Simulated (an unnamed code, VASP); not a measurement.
# BeS in two plane-wave programs

Wanted: the spread between two codes on one cell, functional and k mesh. The cell is taken from a series of runs on this material, whose earlier steps may have relaxed, scaled, displaced or heated it; both programs get it as it stands.

Method: plane waves, with VASP 6.6.1 beside it; LDA, in the unnamed code.

## (1) Starting point

It takes space group F-43m (No. 216, cubic). The conventional cell has a = 4.850 Å, b = 4.850 Å, c = 4.850 Å, α = 90.00°, β = 90.00°, γ = 90.00°. Nearest to Be lie 4 S at 2.10 Å. Nearest to S lie 4 Be at 2.10 Å. Farther neighbours and most contacts between anions are not listed.

## (2) VASP: G0W0 gap, LDA

Quasiparticle shifts depend on high empty states and on the cores, so they are the hardest test of two PAW sets.

Lines of VASP's logs that name or quote its potential files are left out.

The run reads the wave functions of an earlier VASP run, which isn't shown here.

The input, INCAR:

```
SYSTEM = BeS
PREC = Accurate
ENCUT = 570
ISMEAR = 0
SIGMA = 0.01
LREAL = Auto
GGA = CA
NBANDS = 623
ALGO = EVGW0
NELMGW = 1
ENCUTGW = 90
NOMEGA = 64
PRECFOCK = Fast
NBANDSGW = 88
LWAVE = .FALSE.
LCHARG = .FALSE.
```

The input, POSCAR:

```
BeS
1.0
   -4.8500000000      4.8500000000     -4.8500000000
    4.8500000000      4.8500000000      4.8500000000
    4.8500000000     -4.8500000000     -4.8500000000
Be S
16 16
Direct
    0.0000000000      0.0000000000      0.0000000000
    0.2500000000      0.5000000000      0.2500000000
    0.5000000000      0.0000000000      0.5000000000
    0.7500000000      0.5000000000      0.7500000000
    0.7500000000      0.2500000000      0.0000000000
    0.0000000000      0.7500000000      0.2500000000
    0.2500000000      0.2500000000      0.5000000000
    0.5000000000      0.7500000000      0.7500000000
    0.5000000000      0.5000000000      0.0000000000
    0.7500000000      0.0000000000      0.2500000000
    0.0000000000      0.5000000000      0.5000000000
    0.2500000000      0.0000000000      0.7500000000
    0.2500000000      0.7500000000      0.0000000000
    0.5000000000      0.2500000000      0.2500000000
    0.7500000000      0.7500000000      0.5000000000
    0.0000000000      0.2500000000      0.7500000000
    0.0000000000      0.2500000000      0.0000000000
    0.2500000000      0.7500000000      0.2500000000
    0.5000000000      0.2500000000      0.5000000000
    0.7500000000      0.7500000000      0.7500000000
    0.7500000000      0.5000000000      0.0000000000
    0.0000000000      0.0000000000      0.2500000000
    0.2500000000      0.5000000000      0.5000000000
    0.5000000000      0.0000000000      0.7500000000
    0.5000000000      0.7500000000      0.0000000000
    0.7500000000      0.2500000000      0.2500000000
    0.0000000000      0.7500000000      0.5000000000
    0.2500000000      0.2500000000      0.7500000000
    0.2500000000      0.0000000000      0.0000000000
    0.5000000000      0.5000000000      0.2500000000
    0.7500000000      0.0000000000      0.5000000000
    0.0000000000      0.5000000000      0.7500000000
```

The input, KPOINTS:

```
Automatic mesh
0
Gamma
2 2 2
0 0 0
```

PAW data sets: Be_sv_GW and S_GW (LDA family, release 64).

Command:

```sh
export OMP_NUM_THREADS=3
mpirun -np 1 vasp_std
```

Numbers of over 12 decimals in the logs are rounded to 6 here.

Output:

```text
[banner, memory and clock lines left out]
running    1 mpi-ranks, on    1 nodes
[...]
Offloading initialized ...    1 GPUs detected
[...]
|                                                                             |
|           W    W    AA    RRRRR   N    N  II  N    N   GGGG   !!!           |
|           W    W   A  A   R    R  NN   N  II  NN   N  G    G  !!!           |
|           W    W  A    A  R    R  N N  N  II  N N  N  G       !!!           |
|           W WW W  AAAAAA  RRRRR   N  N N  II  N  N N  G  GGG   !            |
|           WW  WW  A    A  R   R   N   NN  II  N   NN  G    G                |
|           W    W  A    A  R    R  N    N  II  N    N   GGGG   !!!           |
|                                                                             |
|     The default for ENCUTGWSOFT is different in this version of VASP.       |
|     please manually set ENCUTGWSOFT =90 in the INCAR file.                  |
|                                                                             |

[...]
141.245    0.000  159.047    0.000  182.308    0.000  213.958    0.000
 responsefunction array rank=     935
 LDA part: xc-table for (Slater(with rela. corr.)+CA(PZ))
 , standard interpolation

 allocating  64 responsefunctions rank=   935
 shmem allocating  64 responsefunctions rank=   935
 response function shared by NCSHMEM nodes    1
 Doing            64  frequencies on each core in blocks of            64
NQ=   1    0.0000    0.0000    0.0000,
|.........|.........|.........|.........|.........|.........|.........|.........
 performed       1023000 updates of chi_q(r,r)
 total number of BLAS operations       7161.54 Gflops
NQ=   2    0.5000    0.0000    0.0000,
|.........|.........|.........|.........|.........|.........|.........|.........
 performed       2375000 updates of chi_q(r,r)
 total number of BLAS operations      15353.79 Gflops
NQ=   3    0.5000    0.5000    0.5000,
|.........|.........|.........|.........|.........|.........|.........|.........
 performed       3398000 updates of chi_q(r,r)
 total number of BLAS operations      21356.27 Gflops
 resolving degeneracies of screened two electron integrals

 calculate QP shifts <psi_nk| G(iteration)W_0 |psi_nk>: iteration 1
 entering main loop
[key lines of the parts left out:]
E-fermi :   5.1177
```

Hardware: 1 × NVIDIA H100 80GB HBM3 (shared with other runs) with 1 MPI rank × 3 threads of AMD EPYC 7R13 (Zen 3), shared host.

OUTCAR, selected parts (step 2):

```text
 QP shifts <psi_nk| G(iteration)W_0 |psi_nk>: iteration 1
 for sc-GW calculations column KS-energies equals QP-energies in previous step
 and V_xc(KS)=  KS-energies - (<T + V_ion + V_H > + <T+V_H+V_ion>^1  + <V_x>^1)
 k-point   1 :       0.0000    0.0000    0.0000
  band No.  KS-energies  QP-energies   sigma(KS)   V_xc(KS)     V^pw_x(r,r')   Z            occupation Imag(sigma)
    ...
     77       2.5387       1.9710     -14.0625     -13.3404     -16.3129       0.7862       2.0000       0.2863
     78       3.6709       3.1954     -14.4732     -13.8725     -16.4831       0.7915       2.0000       0.2474
     79       3.6709       3.1954     -14.4732     -13.8725     -16.4831       0.7915       2.0000       0.2474
     80       3.6709       3.1954     -14.4732     -13.8725     -16.4831       0.7915       2.0000       0.2474
     81       6.5645       7.4792      -8.5471      -9.6659      -5.1022       0.8176       0.0000      -0.2569
     82       6.5645       7.4792      -8.5471      -9.6659      -5.1022       0.8176       0.0000      -0.2569
     83       6.5645       7.4792      -8.5471      -9.6659      -5.1022       0.8176       0.0000      -0.2569
     84       8.4770       9.5072      -9.4473     -10.7182      -5.7643       0.8105       0.0000      -0.2886
    ...

[... 3 further parts left out ...]
[key lines of the parts left out:]
E-fermi :   5.1177
```

## (3) the unnamed code: G0W0 gap, LDA

The unnamed code runs on its PAW soft_1 files.

The same cell, functional (in two slightly different forms) and mesh now go to the unnamed code, which takes its cutoff from its data sets.

The input, input.yaml:

```yaml
crystal:
  lattice:
    - [-4.85, 4.85, -4.85]
    - [4.85, 4.85, 4.85]
    - [4.85, -4.85, -4.85]
  atoms:
    - { symbol: Be, position: [0.0, 0.0, 0.0] }
    - { symbol: Be, position: [0.25, 0.5, 0.25] }
    - { symbol: Be, position: [0.5, 0.0, 0.5] }
    - { symbol: Be, position: [0.75, 0.5, 0.75] }
    - { symbol: Be, position: [0.75, 0.25, 0.0] }
    - { symbol: Be, position: [0.0, 0.75, 0.25] }
    - { symbol: Be, position: [0.25, 0.25, 0.5] }
    - { symbol: Be, position: [0.5, 0.75, 0.75] }
    - { symbol: Be, position: [0.5, 0.5, 0.0] }
    - { symbol: Be, position: [0.75, 0.0, 0.25] }
    - { symbol: Be, position: [0.0, 0.5, 0.5] }
    - { symbol: Be, position: [0.25, 0.0, 0.75] }
    - { symbol: Be, position: [0.25, 0.75, 0.0] }
    - { symbol: Be, position: [0.5, 0.25, 0.25] }
    - { symbol: Be, position: [0.75, 0.75, 0.5] }
    - { symbol: Be, position: [0.0, 0.25, 0.75] }
    - { symbol: S, position: [0.0, 0.25, 0.0] }
    - { symbol: S, position: [0.25, 0.75, 0.25] }
    - { symbol: S, position: [0.5, 0.25, 0.5] }
    - { symbol: S, position: [0.75, 0.75, 0.75] }
    - { symbol: S, position: [0.75, 0.5, 0.0] }
    - { symbol: S, position: [0.0, 0.0, 0.25] }
    - { symbol: S, position: [0.25, 0.5, 0.5] }
    - { symbol: S, position: [0.5, 0.0, 0.75] }
    - { symbol: S, position: [0.5, 0.75, 0.0] }
    - { symbol: S, position: [0.75, 0.25, 0.25] }
    - { symbol: S, position: [0.0, 0.75, 0.5] }
    - { symbol: S, position: [0.25, 0.25, 0.75] }
    - { symbol: S, position: [0.25, 0.0, 0.0] }
    - { symbol: S, position: [0.5, 0.5, 0.25] }
    - { symbol: S, position: [0.75, 0.0, 0.5] }
    - { symbol: S, position: [0.0, 0.5, 0.75] }
kpoints:
  mp_grid: { grid: [2, 2, 2] }
hamiltonian:
  xc: lda
  pseudopotentials: { kind: paw, paw: { folder: soft_1 }, xc_functional: pbe }
scf:
  occupations: { method: fixed }
gw:
  n_empty_bands: 543
  ecut_chi: 90.0
  qp_bands: [v5, c5]
  screening: { model: contour_deformation }
```

Command:

```sh
dft run input.yaml --threads 8 --pin off --max-ram 17510MiB --backend cpu --events-out ev --progress --plain --runs-dir out
```

Output:

```text
Engine: dft, aarch64-unknown-linux-gnu
Pseudopotentials: kind: paw
Pseudopotential: Be, paw, valence charge 2, recommended cutoff 420 eV (normal), soft_1/Be.paw
Pseudopotential: S, paw, valence charge 6, recommended cutoff 420 eV (normal), soft_1/S.paw
Functional definition: SPW92
  exchange = slater_x
  correlation = pw_c
Crystal: 32 atoms, lattice volume = 456.336 Å³
Basis set: ecut = 420 eV, 8853 PW (Γ)
Bands: 96, of which v1, the nominal top of the filled ones, is band 64 counted from 1 (63 counted from 0)
Symmetry: 384 space group operations
Space group: F-43m (ITA 216), of the structure as read, at distance tolerance 7.7e-5 Å
k-points: 3 of 8
Non-local potential: Be, projectors of the file, l = 0: 2, l = 1: 2, l = 2: 1
Non-local potential: S, projectors of the file, l = 0: 2, l = 1: 2, l = 2: 1
PAW form: soft (Blöchl's): semilocal exchange-correlation on the pseudo side does not see the compensation charge
PAW frozen core: Be, regenerated for the run's functional, and the local potential with it (the file was generated under x = pbe(κ = 0.804, μ = 0.219515), c = pbe(β = 0.066725))
PAW frozen core: S, regenerated for the run's functional, and the local potential with it (the file was generated under x = pbe(κ = 0.804, μ = 0.219515), c = pbe(β = 0.066725))
PAW one-centre angular grid: Be, 110 points (default); XC on 64 Gauss nodes
PAW one-centre angular grid: S, 110 points (default); XC on 64 Gauss nodes
Initial density: superposition of atomic densities (chi_scale 0.1, normalization cell, long waves kept (reshape's long-wave potential 0.00 eV rms))
Initial wavefunctions: pseudopotential atomic-orbital guess
Functional: x = slater, c = lda
SCF iter   1: F=—  HF=-15363.247763 eV  |F-HF|=—  |Δ(HF+E_count)|=         —  Δρ=4.39e-2  dr2=8.51e0  ethr=3.10e-3  ⟨swp⟩=5.0  Hψ=1212  notcnv=0  defer=83
preconditioner: auto → Resta (q_TF=auto, 2.207 Å⁻¹)  ε∞=4.0  [insulator: Δε(μ)=3.281 eV  Ē_g=11.411 eV  n_scr=78 (ndim 8)  ℏωp=19.7 eV  f_vac=0.000  ε∞_Penn≈4.0]
SCF iter   2: F=—  HF=-15361.069389 eV  |F-HF|=—  |Δ(HF+E_count)|=    2.18e0  Δρ=2.41e-2  dr2=2.71e0  ethr=3.10e-3  ⟨swp⟩=3.0  Hψ=472  notcnv=0  defer=79
SCF iter   3: F=—  HF=-15360.131764 eV  |F-HF|=—  |Δ(HF+E_count)|=   9.38e-1  Δρ=2.52e-3  dr2=2.87e-2  ethr=2.11e-3  ⟨swp⟩=3.0  Hψ=391  notcnv=0  defer=85
SCF iter   4: F=—  HF=-15360.132083 eV  |F-HF|=—  |Δ(HF+E_count)|=   3.19e-4  Δρ=1.09e-3  dr2=3.54e-3  ethr=2.24e-5  ⟨swp⟩=2.0  Hψ=370  notcnv=0  defer=85
SCF iter   5: F=—  HF=-15360.133186 eV  |F-HF|=—  |Δ(HF+E_count)|=   1.10e-3  Δρ=1.28e-4  dr2=5.62e-5  ethr=2.77e-6  ⟨swp⟩=2.7  Hψ=346  notcnv=0  defer=85
SCF iter   6: F=—  HF=-15360.133181 eV  |F-HF|=—  |Δ(HF+E_count)|=   4.67e-6  Δρ=1.53e-5  dr2=1.23e-6  ethr=4.39e-8  ⟨swp⟩=2.0  Hψ=452  notcnv=0  defer=81
SCF iter   7: F=-15360.133182 eV  HF=-15360.133182 eV  |F-HF|=3.51e-9  |Δ(HF+E_count)|=   5.35e-7  Δρ=2.96e-6  dr2=4.62e-8  ethr=7.81e-11  ⟨swp⟩=21.0  Hψ=2336  notcnv=0
SCF 1 converged in 7 iterations: F = -15360.133182 eV  dr2 = 4.62e-8
  greatest PAW one-centre occupation: 0.839 electrons in one spin orbital (limit 2), on the S atom at site 31 (counted from 0), in its partial waves of l = 0
NSCF: frozen V_eff on 3 k-points
G₀W₀ screening: q 1/3
[... further progress lines ...]
NSCF: frozen V_eff on 1 k-points
SCF converged after 7 iterations
Free energy (F): -15360.133182 eV
Harris-Foulkes:  -15360.133182 eV  (|F-HF|=3.51e-9)
Internal energy: -15360.133182 eV  (E = F + TS)
E sigma→0 (E₀):  -15360.133182 eV
Fermi energy:    5.163305 eV
--- Per-component energies (eV) ---
  E_band       = -0.332654
  E_kinetic    = 2044.978119
  E_local      = -1945.327403  (includes V_loc(G=0)·N_el)
  E_nonlocal   = 630.176556
  E_hartree    = 564.683790
  E_xc         = -1742.037763
  E_vxc        = -1669.386117  (∫ρ·V_xc dr)
  E_paw        = -10102.415983  (= ΣΔE_a)
  E_vpaw       = -190.140270  (= ΣTr[D̂ρ^β])
  E_aug_tail   = -0.000009  (compensation charges beyond the density's cutoff)
  E_ewald      = -4813.126244
  E_core_change = 2.935756  (= ΣΔE_core)
  E_smearing   = -0.000000  (= −TS)
  E_closure    = 0.000000  (closes the sum)
  Σ components = -15360.133182   (vs F -15360.133182, Δ=0.00e0)
--- Band table (eV) ---
  k-point 0: bands = [... 60 lower, 4.0333, 5.1633, 5.1633, 5.1633, 8.0620, 8.0620, 8.0620, 9.9444, ... 28 higher]
  k-point 1: bands = [... 60 lower, 3.9913, 3.9913, 4.9310, 4.9310, 9.3424, 9.3424, 9.7104, 9.7104, ... 28 higher]
  k-point 2: bands = [... 60 lower, 4.1177, 4.1177, 4.1177, 4.1177, 9.4340, 9.4340, 9.4340, 9.4340, ... 28 higher]
--- G₀W₀: contour deformation, 5 samples at zero and on the imaginary axis and 1 off it, 8 q-points, 543 empty bands' worth ---
  eigenvalues of the whole cell's RPA ε∞ on this k-mesh (on a slab, of 1 + 4πα/V) = 5.1235, 5.1235, 5.1235; static W/v taken at q = 0 is 0.195179
  bands read: the sum over 607 bands ends inside a degenerate multiplet in 3 slots, whose members it reads at an even weight; the widest, k=2: bands 603 to 608 (counted from 1) at 5/6 each
    ik  band        ε_KS         Σx   Σc(E_QP)       V_xc       Z   E_QP_lin       E_QP  E_QP is
     0    60      4.0333   -18.1308     2.4214   -15.1657  0.7846     3.4871     3.4896  root
     0    61      4.0333   -18.1308     2.4214   -15.1657  0.7846     3.4871     3.4896  root
     0    62      5.1633   -18.6583     2.1421   -16.0570  0.7909     4.7025     4.7041  root
     0    63      5.1633   -18.6583     2.1421   -16.0570  0.7909     4.7025     4.7041  root
     0    64      5.1633   -18.6583     2.1421   -16.0570  0.7909     4.7025     4.7041  root
     0    65      8.0620    -5.5708    -3.7468   -10.1341  0.8204     8.8833     8.8786  root
     0    66      8.0620    -5.5708    -3.7468   -10.1341  0.8204     8.8833     8.8786  root
     0    67      8.0620    -5.5708    -3.7468   -10.1341  0.8204     8.8833     8.8786  root
     0    68      9.9444    -6.1046    -4.0112   -11.0443  0.8120    10.8799    10.8729  root
     0    69      9.9444    -6.1046    -4.0112   -11.0443  0.8120    10.8799    10.8729  root
     1    60      3.8332   -18.0657     2.4551   -15.0451  0.7834     3.2649     3.2678  root
     1    61      3.9913   -17.8053     2.3569   -14.9092  0.7853     3.4495     3.4521  root
     1    62      3.9913   -17.8053     2.3569   -14.9092  0.7853     3.4495     3.4521  root
     1    63      4.9310   -18.5654     2.2003   -15.8913  0.7896     4.4555     4.4572  root
     1    64      4.9310   -18.5654     2.2003   -15.8913  0.7896     4.4555     4.4572  root
     1    65      9.3424    -5.8432    -3.9546   -10.6895  0.8149    10.2404    10.2341  root
     1    66      9.3424    -5.8432    -3.9546   -10.6895  0.8149    10.2404    10.2341  root
     1    67      9.7104    -6.0856    -4.0327   -11.0457  0.8116    10.6450    10.6378  root
     1    68      9.7104    -6.0856    -4.0327   -11.0457  0.8116    10.6450    10.6378  root
     1    69      9.7104    -6.0856    -4.0327   -11.0457  0.8116    10.6450    10.6378  root
     2    60      4.1177   -18.2639     2.4234   -15.2989  0.7849     3.5736     3.5761  root
     2    61      4.1177   -18.2639     2.4234   -15.2989  0.7849     3.5736     3.5761  root
     2    62      4.1177   -18.2639     2.4234   -15.2989  0.7849     3.5736     3.5761  root
     2    63      4.1177   -18.2639     2.4234   -15.2989  0.7849     3.5736     3.5761  root
     2    64      4.1177   -18.2639     2.4234   -15.2989  0.7849     3.5736     3.5761  root
     2    65      9.4340    -5.9354    -4.0065   -10.9374  0.8119    10.4375    10.4295  root
     2    66      9.4340    -5.9354    -4.0065   -10.9374  0.8119    10.4375    10.4295  root
     2    67      9.4340    -5.9354    -4.0065   -10.9374  0.8119    10.4375    10.4295  root
     2    68      9.4340    -5.9354    -4.0065   -10.9374  0.8119    10.4375    10.4295  root
     2    69      9.4340    -5.9354    -4.0065   -10.9374  0.8119    10.4375    10.4295  root
```

Elapsed: 71 s, on 8 threads of Arm Neoverse V2, shared host; peak memory 4 GiB.

In the SCF lines HF is the Harris–Foulkes energy and dr2 the Hartree energy of the density residual, in eV; the loop may stop once dr2 is under the threshold and the program's other checks hold. Hψ counts applications of the Hamiltonian.

## (4) Side by side

Known differences besides the potentials themselves: the two LDA forms differ slightly; fixed occupations in the unnamed code, narrow Gaussian smearing in VASP; the data sets hold 128 valence electrons in the unnamed code (on its PAW soft_1 files) and 160 in VASP; the cutoff is 420 eV in the unnamed code and 570 eV in VASP (PREC = Accurate, projectors in real space); VASP's log shows a relativistic correction to its local exchange, the unnamed code's none; the unnamed code integrates over frequency by contour deformation, VASP on a grid of NOMEGA points; the unnamed code's G0W0 levels solve the quasiparticle equation, VASP's are linearised. Total energies have different zeros and are not compared.

The two programs side by side:

| quantity | unnamed code | VASP | difference |
| --- | --- | --- | --- |
| G0W0 gap on the mesh (eV) | 4.17 | 4.28 | -0.11 |
| Kohn-Sham gap under it (eV) | 2.90 | 2.89 | +0.01 |

## (5) Results

```yaml
difference_in_g0w0_gap_on_the_mesh_g0w0_gap_lda: -0.11 eV
```

What this shows: The difference in G0W0 gap on the mesh is -0.11 eV (G0W0 gap, LDA). The data sets hold unlike numbers of valence electrons (128 in the unnamed code and 160 in VASP), so part of the differences may come from the potentials. Such differences can come from data sets, numerical settings and the points named under the comparisons, not from the functional's error against experiment.

## Correction: the frequency grid was too coarse

The frequency grid of VASP's run of step 2 drew no warning, which doesn't mean that it is fine enough. NOMEGA = 64 has to cover frequencies up to 214 eV, and near 10 eV its points are 1.17 eV apart. A coarse grid also brings a wide broadening, because the default CSHIFT goes as OMEGAMAX/NOMEGA, and that shifts the quasiparticle levels.

The rerun takes more frequencies, sets the end of the grid's dense part (OMEGAMAX), and fixes CSHIFT so that grid and broadening can be tested one at a time. After a fresh ground state and empty bands, the GW step runs with these changes:

```diff
-NBANDS = 623
+NBANDS = 624
-NOMEGA = 64
+NOMEGA = 384
+MAXMEM = 1400
+OMEGAMAX = 30
+CSHIFT = 0.2
```

MAXMEM only caps each rank's memory. NBANDS is rounded up to a multiple of the ranks. Started by `mpirun -np 26 vasp_std`, it gives these band edges in OUTCAR:

```text
 k-point   1 :       0.0000    0.0000    0.0000
  band No.  KS-energies  QP-energies   sigma(KS)   V_xc(KS)     V^pw_x(r,r')   Z            occupation Imag(sigma)
    ...
     80       3.6709       3.2342     -14.4254     -13.8725     -16.4831       0.7897       2.0000       0.0275
     81       6.5645       7.3840      -8.6644      -9.6659      -5.1022       0.8183       0.0000      -0.0325
```

All runs of the test:

| run | NOMEGA | OMEGAMAX (eV) | CSHIFT (eV) | spacing near 10 eV (eV) | gap (eV) |
| --- | --- | --- | --- | --- | --- |
| first run | 64 | default | default | 1.17 | 4.284 |
| the same again | 64 | default | default | 1.17 | 4.284 |
| test | 192 | 30 | 0.4 | 0.30 | 4.158 |
| test | 192 | 30 | 0.2 | 0.30 | 4.150 |
| rerun | 384 | 30 | 0.2 | 0.15 | 4.150 |

Doubling the grid from 192 to 384 points moves the gap by under 1 meV. Halving the broadening from 0.4 to 0.2 eV moves it by 8 meV. That leaves about 0.02 eV of doubt from the frequency integration. The first run was on 1 × NVIDIA H100 80GB HBM3 (shared with other runs) with 1 MPI rank × 3 threads of AMD EPYC 7R13 (Zen 3), shared host. The new runs used another build of VASP 6.6.1, on 26 MPI ranks of AMD EPYC (Zen 4) in a virtual machine, shared host.

The quasiparticle gap on this mesh is 4.15 eV, not 4.28 eV: the first grid put it 0.13 eV (3 %) too high. The GW correction to the starting gap is +1.26 eV in place of +1.39 eV. Any other number that rests on VASP's first quasiparticle levels is still that of the coarse grid. The reruns keep the bands, response cutoff and k mesh of the first, so they say nothing about convergence in those.

Beside the unnamed code, whose run is unchanged:

| quantity (eV) | unnamed code | VASP, first | VASP, rerun | difference, first | difference, rerun |
| --- | --- | --- | --- | --- | --- |
| G0W0 gap | 4.17 | 4.28 | 4.15 | -0.11 | +0.02 |

The two programs' G0W0 gaps were 0.11 eV apart, and now are 0.02 eV apart. Most of the first difference came from VASP's frequency grid.

[Lines on the potential files, build, host, timing and source positions are cut from VASP's logs without a mark.]

[Logs are printed without paths, hosts, clocks, repeated set-up lines and the standing remarks that a program may print on its own settings, such as how far it seeks lower states.]

[Hosts, paths, dates, database ids (printed as entryN), source tags and the programs' standing remarks are cut or masked in the printed files.]

[VASP runs that did not converge can be left out without a line of their own.]
